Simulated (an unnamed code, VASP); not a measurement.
**TePtSe in two plane-wave programs**

Wanted: the spread between two codes on one cell, functional and k mesh. The cell is taken from a series of runs on this material, whose earlier steps may have relaxed, scaled, displaced or heated it; both programs get it as it stands.

Main program and level: unnamed code; plane waves, with VASP 6.6.1 beside it; zone-centre phonons at PBEsol.

## (1) The starting structure

The cell holds 3 atoms: 1 Pt, 1 Se and 1 Te. Cell: a = 3.841 Å, b = 3.812 Å, c = 30.000 Å, α = 90.0°, β = 90.0°, γ = 120.2°. Vacuum lies along c.

## (2) the unnamed code: zone-centre phonons, PBEsol, pair 1

The unnamed code runs on its PAW soft_1 files.

Second derivatives magnify differences that forces hide, and they need a tight electronic threshold.

The input, input.yaml:

```yaml
crystal:
  lattice:
    - [3.8405849639, 0.0, 0.0]
    - [-1.9202924819, 3.2927837027, 0.0]
    - [0.0, 0.0, 30.0]
  atoms:
    - { symbol: Pt, position: [0.0001187009, 0.0002374019, 0.3336414334] }
    - { symbol: Se, position: [0.3343996124, 0.6687992248, 0.3763972818] }
    - { symbol: Te, position: [0.6654816867, 0.3309633733, 0.2866279514] }
  periodic: [true, true, false]
kpoints:
  mp_grid: { grid: [9, 9, 1] }
hamiltonian:
  xc: pbesol
  pseudopotentials: { kind: paw, paw: { folder: soft_1 }, xc_functional: pbe }
scf:
  occupations: { method: fixed }
output:
  eigenvalues: true
phonons:
  method: dfpt
```

Started as:

```sh
dft run input.yaml --threads 4 --pin off --max-ram 16384MiB --backend cpu --events-out ev --progress --plain --runs-dir out
```

Numbers of over 12 decimals in the logs are rounded to 6 here.

Log:

```text
zone centre: on kpoints.mp_grid the ground state, and the responses unless they are solved on pairs of k-points, stand on 25 of the mesh's 81 k-points, reduced under 2 symmetry operations, with k and −k counted as one. Each operation leaves every solved displacement unchanged or reverses it
Engine: dft, aarch64-unknown-linux-gnu
Pseudopotentials: kind: paw
Pseudopotential: Pt, paw, valence charge 18, recommended cutoff 420 eV (normal), soft_1/Pt.paw
Pseudopotential: Se, paw, valence charge 16, recommended cutoff 420 eV (normal), soft_1/Se.paw
Pseudopotential: Te, paw, valence charge 16, recommended cutoff 420 eV (normal), soft_1/Te.paw
Functional definition: PBEsol
  exchange = pbesol_x
  correlation = pbesol_c
Crystal: 3 atoms, lattice volume = 379.386 Å³
Basis set: ecut = 420 eV, 7417 PW (Γ), exchange–correlation on 54×54×432 points (8 copies of the dense FFT grid, shifted against one another)
Bands: 30, of which v1, the nominal top of the filled ones, is band 25 counted from 1 (24 counted from 0)
Symmetry: 2 space group operations
k-points: 25 of 81 (time reversal used)
Non-local potential: Pt, projectors of the file, l = 0: 3, l = 1: 2, l = 2: 2, l = 3: 1
Non-local potential: Se, projectors of the file, l = 0: 2, l = 1: 2, l = 2: 3, l = 3: 1
Non-local potential: Te, projectors of the file, l = 0: 2, l = 1: 2, l = 2: 2, l = 3: 1
PAW form: soft (Blöchl's): semilocal exchange-correlation on the pseudo side does not see the compensation charge
PAW frozen core: Pt, regenerated for the run's functional, and the local potential with it (the file was generated under x = pbe(κ = 0.804, μ = 0.219515), c = pbe(β = 0.066725))
PAW frozen core: Se, regenerated for the run's functional, and the local potential with it (the file was generated under x = pbe(κ = 0.804, μ = 0.219515), c = pbe(β = 0.066725))
PAW frozen core: Te, regenerated for the run's functional, and the local potential with it (the file was generated under x = pbe(κ = 0.804, μ = 0.219515), c = pbe(β = 0.066725))
PAW one-centre angular grid: Pt, 590 points (default); XC on 64 Gauss nodes
PAW one-centre angular grid: Se, 590 points (default); XC on 64 Gauss nodes
PAW one-centre angular grid: Te, 590 points (default); XC on 64 Gauss nodes
Initial density: superposition of atomic densities (neutral atoms: chi_scale 0, normalization atom)
Initial wavefunctions: pseudopotential atomic-orbital guess
Functional: x = pbesol(κ = 0.804, μ = 0.123457), c = pbesol(β = 0.046)
SCF iter   1: F=—  HF=-24712.898243 eV  |F-HF|=—  |Δ(HF+E_count)|=         —  Δρ=2.94e-2  dr2=3.84e0  ethr=3.10e-3  ⟨swp⟩=7.0  Hψ=3381  notcnv=0  defer=74
preconditioner: auto → Resta (q_TF=auto, 1.946 Å⁻¹)  ε∞=2.0  [insulator: Δε(μ)=1.522 eV  Ē_g=9.003 eV  n_scr=44 (ndim 8)  ℏωp=8.9 eV  f_vac=0.778  ε∞_Penn≈2.0  vacuum switching on, ρ_ref=5.9e-3 e/Å³]
SCF iter   2: F=—  HF=-24712.808390 eV  |F-HF|=—  |Δ(HF+E_count)|=   8.99e-2  Δρ=1.92e-2  dr2=5.69e0  ethr=3.10e-3  ⟨swp⟩=4.5  Hψ=2024  notcnv=0  defer=75
SCF iter   3: F=—  HF=-24712.260462 eV  |F-HF|=—  |Δ(HF+E_count)|=   5.48e-1  Δρ=8.73e-3  dr2=1.22e0  ethr=3.10e-3  ⟨swp⟩=4.2  Hψ=1555  notcnv=0  defer=75
SCF iter   4: F=—  HF=-24712.157091 eV  |F-HF|=—  |Δ(HF+E_count)|=   1.03e-1  Δρ=6.46e-3  dr2=7.38e-2  ethr=2.45e-3  ⟨swp⟩=3.4  Hψ=1108  notcnv=0  defer=75
SCF iter   5: F=—  HF=-24712.141712 eV  |F-HF|=—  |Δ(HF+E_count)|=   1.54e-2  Δρ=1.62e-3  dr2=2.09e-2  ethr=1.48e-4  ⟨swp⟩=3.5  Hψ=1368  notcnv=0  defer=75
SCF iter   6: F=—  HF=-24712.140318 eV  |F-HF|=—  |Δ(HF+E_count)|=   1.39e-3  Δρ=3.09e-4  dr2=1.15e-3  ethr=4.19e-5  ⟨swp⟩=3.8  Hψ=1093  notcnv=0  defer=75
SCF iter   7: F=—  HF=-24712.140340 eV  |F-HF|=—  |Δ(HF+E_count)|=   2.15e-5  Δρ=1.05e-4  dr2=9.71e-5  ethr=2.31e-6  ⟨swp⟩=3.3  Hψ=1375  notcnv=0  defer=75
SCF iter   8: F=—  HF=-24712.140350 eV  |F-HF|=—  |Δ(HF+E_count)|=   1.03e-5  Δρ=3.46e-5  dr2=2.29e-5  ethr=1.94e-7  ⟨swp⟩=2.7  Hψ=1360  notcnv=0  defer=75
SCF iter   9: F=—  HF=-24712.140354 eV  |F-HF|=—  |Δ(HF+E_count)|=   4.20e-6  Δρ=1.10e-5  dr2=1.96e-6  ethr=4.58e-8  ⟨swp⟩=2.0  Hψ=1003  notcnv=0  defer=75
SCF iter  10: F=—  HF=-24712.140456 eV  |F-HF|=—  |Δ(HF+E_count)|=   1.02e-4  Δρ=4.84e-6  dr2=1.03e-7  ethr=3.92e-9  ⟨swp⟩=3.7  Hψ=1495  notcnv=0  defer=75
SCF iter  11: F=—  HF=-24712.140456 eV  |F-HF|=—  |Δ(HF+E_count)|=   9.14e-9  Δρ=1.15e-6  dr2=1.14e-8  ethr=2.06e-10  ⟨swp⟩=3.2  Hψ=1361  notcnv=0  defer=75
SCF iter  12: F=—  HF=-24712.140456 eV  |F-HF|=—  |Δ(HF+E_count)|=  1.75e-10  Δρ=5.90e-7  dr2=3.41e-9  ethr=2.27e-11  ⟨swp⟩=3.2  Hψ=1347  notcnv=0  defer=75
SCF iter  13: F=—  HF=-24712.140456 eV  |F-HF|=—  |Δ(HF+E_count)|=  2.33e-10  Δρ=1.08e-7  dr2=1.58e-10  ethr=6.83e-12  ⟨swp⟩=2.8  Hψ=1173  notcnv=0  defer=75
SCF iter  14: F=-24712.140456 eV  HF=-24712.140456 eV  |F-HF|=2.91e-11  |Δ(HF+E_count)|=  2.87e-10  Δρ=5.95e-8  dr2=4.41e-11  ethr=1.00e-12  ⟨swp⟩=30.0  Hψ=7840  notcnv=0
SCF 1 converged in 14 iterations: F = -24712.140456 eV  dr2 = 4.41e-11
  greatest PAW one-centre occupation: 1.000 electrons in one spin orbital (limit 2), on the Pt atom at site 0 (counted from 0), in its partial waves of l = 0
DFPT response loops at Γ: preconditioner auto → none (the input reference at scf.mixing.eps_inf says where Resta's filter doesn't serve); β = 0.50; Broyden in place of MSR1
SCF converged after 14 iterations
Free energy (F): -24712.140456 eV
Harris-Foulkes:  -24712.140456 eV  (|F-HF|=2.91e-11)
Internal energy: -24712.140456 eV  (E = F + TS)
E sigma→0 (E₀):  -24712.140456 eV
Fermi energy:    -5.156497 eV
--- Per-component energies (eV) ---
  E_band       = -1725.122691
  E_kinetic    = 880.482545
  E_local      = -115941.165345  (includes V_loc(G=0)·N_el)
  E_nonlocal   = -77.116259
  E_hartree    = 57391.513663
  E_xc         = -437.083538
  E_vxc        = -463.078571  (∫ρ·V_xc dr)
  E_paw        = -16026.605867  (= ΣΔE_a)
  E_vpaw       = -907.272377  (= ΣTr[D̂ρ^β])
  E_aug_tail   = 0.000830  (compensation charges beyond the density's cutoff)
  E_ewald      = 49496.163221
  E_core_change = 1.670294  (= ΣΔE_core)
  E_smearing   = -0.000000  (= −TS)
  E_closure    = -0.000000  (closes the sum)
  Σ components = -24712.140456   (vs F -24712.140456, Δ=0.00e0)
--- Band table (eV; the first three rows and the last of 25) ---
  k-point 0: bands = [... 21 lower, -6.9875, -5.8596, -5.2338, -5.1565, -2.3974, -2.3893, -1.3332 (-1.3333°), -0.3609, ... 1 higher]
  k-point 1: bands = [... 21 lower, -7.2298, -5.7495, -5.3954, -5.2982, -3.2876, -2.6191, -0.9325 (-0.9332°), -0.0331, ... 1 higher]
  k-point 2: bands = [... 21 lower, -7.7039, -6.0405, -5.6523, -5.4541, -4.1918, -2.8663, -0.3283 (-0.3287°), -0.2551, ... 1 higher]
  k-point 24: bands = [... 21 lower, -7.9077, -7.1006, -6.8920, -5.7510, -4.1696, -3.3095, 0.0268 (0.0269°), 0.7667, ... 1 higher]
  ° read free of the cell's end (the report's vacuum.weakly_bound_levels)
--- Phonons (Γ-DFPT): 9 representative perturbations + reference, on 25 of 81 k-points (Σ response iterations 41) ---
  k mesh reduced under 2 symmetry operations, with k and −k counted as one. Each operation leaves every solved displacement unchanged or reverses it
  ASR residual: 2.276e-4 → 0.000e0 eV/Å²; symmetrization residual: 2.014e-5 eV/Å²
  ASR residual per site (eV/Å²): 2.28e-4 6.53e-5 7.91e-5
  Γ frequencies (cm⁻¹): 0.00 0.00 0.00 151.49 152.36 174.07 200.01 201.66 210.43
  non-analytic LO–TO correction: not included (Born effective charges unavailable; polar crystals: no LO–TO splitting at Γ)
```

Wall time 2 min (4 threads of Arm Neoverse V1, shared host); peak memory 1.4 GiB.

In the SCF lines HF is the Harris–Foulkes energy and dr2 the Hartree energy of the density residual, in eV; the loop may stop once dr2 is under the threshold and the program's other checks hold. Hψ counts applications of the Hamiltonian.

[end of part 1 of 3]

[Lines on the potential files, build, host, timing and source positions are cut from VASP's logs without a mark.]

[Logs are printed without paths, hosts, clocks, repeated set-up lines and the standing remarks that a program may print on its own settings, such as how far it seeks lower states.]

[Hosts, paths, dates, database ids (printed as entryN), source tags and the programs' standing remarks are cut or masked in the printed files.]
